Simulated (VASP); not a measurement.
OsBrCl: relaxation of cell and atoms with PBE

OsBrCl, a slab with vacuum:

```
Os Cl Br
1.0
     3.75687    0.00000    0.00000
    -1.87843    3.25354    0.00000
     0.00000    0.00000   18.00000
Os Cl Br
1 1 1
Cartesian
  0.0000 0.0000 9.0000
  0.0000 2.1690 10.5266
  1.8784 1.0845 7.4734
```

```
Program                : VASP 6.6.1
Task                   : relaxation of cell and atoms
Functional             : PBE
Potentials or basis    : VASP PAW PBE potentials, release 64 (Os, Cl, Br)
Cutoff                 : 600 eV
k mesh                 : 12 × 12 × 1
Occupations            : fermi-dirac, width 0.02 eV
Spin                   : no spin polarisation
Dipole correction      : yes
Further INCAR settings : ALGO = Normal; EDIFF = 1e-07; IBRION = 2; EDIFFG = -0.005; NSW = 80; ISIF = 3
```

- Relaxed cell: a = 3.753 Å, b = 3.753 Å, c = 15.714 Å, α = 90.00°, β = 90.00°, γ = 120.00°
- Space group after relaxing (to 0.1 Å): P3m1 (No. 156)
- Energy gained by relaxing: 265.3 meV/atom
- Ionic steps: 15
- Band gap on the k mesh: 1.27 eV

Forces in eV/Å, atoms in the order of the input:
```
Os   0.000  0.000 -0.002
Cl   0.000  0.000  0.003
Br   0.000  0.000 -0.001
```

Step by step:
```tsv
step	energy change (eV)	largest force (eV/Å)	pressure (GPa)	volume (Å³)
1	0.0000	2.4335	-3.55	220.02
2	-0.3795	1.5432	5.44	172.09
3	-0.6330	0.5644	0.58	188.06
4	-0.6335	0.5097	0.72	187.43
5	-0.7551	0.3703	0.30	190.38
6	-0.7851	0.4468	-0.03	192.50
7	-0.7948	0.1154	-0.11	192.44
8	-0.7954	0.0258	-0.13	192.41
9	-0.7950	0.0841	0.21	190.71
10	-0.7958	0.0231	0.01	191.71
11	-0.7958	0.0090	0.00	191.70
12	-0.7958	0.0094	0.00	191.69
13	-0.7958	0.0073	0.00	191.69
14	-0.7958	0.0071	0.00	191.70
15	-0.7958	0.0027	0.00	191.67
```

Final structure:
```xyz
3
Lattice="3.7529 0.0000 0.0000 -1.8765 3.2501 0.0000 0.0000 0.0000 15.7142" Properties=species:S:1:pos:R:3 pbc="T T T"
Os    0.0000    0.0000    7.8746
Cl    0.0000    2.1668    9.0633
Br    1.8765    1.0834    6.6335
```

Levels at points of the mesh, in eV from the valence-band top:
```
           k point  band 8  band 9  band 10  band 11  band 12  band 13  band 14  band 15
(0.00, 0.00, 0.00)   -3.63   -1.37    -1.37    -0.32     2.24     2.24     2.88     4.07
(0.50, 0.00, 0.00)   -4.20   -1.26    -0.57    -0.54     2.06     2.17     4.32     5.00
```

Wall time 43 min on 1 thread of Intel Xeon 8259CL (shared host), peak memory 0.45 GiB.

Caveat: the relaxation moved the vacuum too, so the length across it says nothing of the material; spin-orbit coupling is left out, which moves the levels of the heavy elements.

Refining the calculation:

There is a fault in the input of the VASP run above. ISIF = 3 relaxes the whole cell, including the vector across the vacuum. That length has no physical value to relax to, so the relaxed volume means nothing, and if the vacuum shrinks the periodic images begin to interact. Only the in-plane vectors should relax.

So the calculation was run again with this line in the INCAR, and nothing else changed:

```
LATTICE_CONSTRAINTS = .TRUE. .TRUE. .FALSE.
```

|  | first run | second run |
| --- | --- | --- |
| length of the vector across the vacuum (Å) | 15.714 | 18.000 |
| relaxed length of the first cell vector (Å) | 3.753 | 3.753 |
| relaxed length of the second cell vector (Å) | 3.753 | 3.753 |
| gap on the k mesh (eV) | 1.27 | 1.27 |

The first run's third vector and volume are artefacts of the relaxation. The in-plane vectors agree to 0.002 Å, so those stand.

Both runs used VASP 6.6.1, the later one in a build with local bug fixes that don't change this comparison. The second took 11 min on one core of an Intel Xeon 6975P-C, on a shared host.

The run was launched with:

```sh
cat potpaw_PBE.64/Os/POTCAR potpaw_PBE.64/Cl/POTCAR potpaw_PBE.64/Br/POTCAR > POTCAR
mpirun -np 1 vasp_std > vasp.out
```
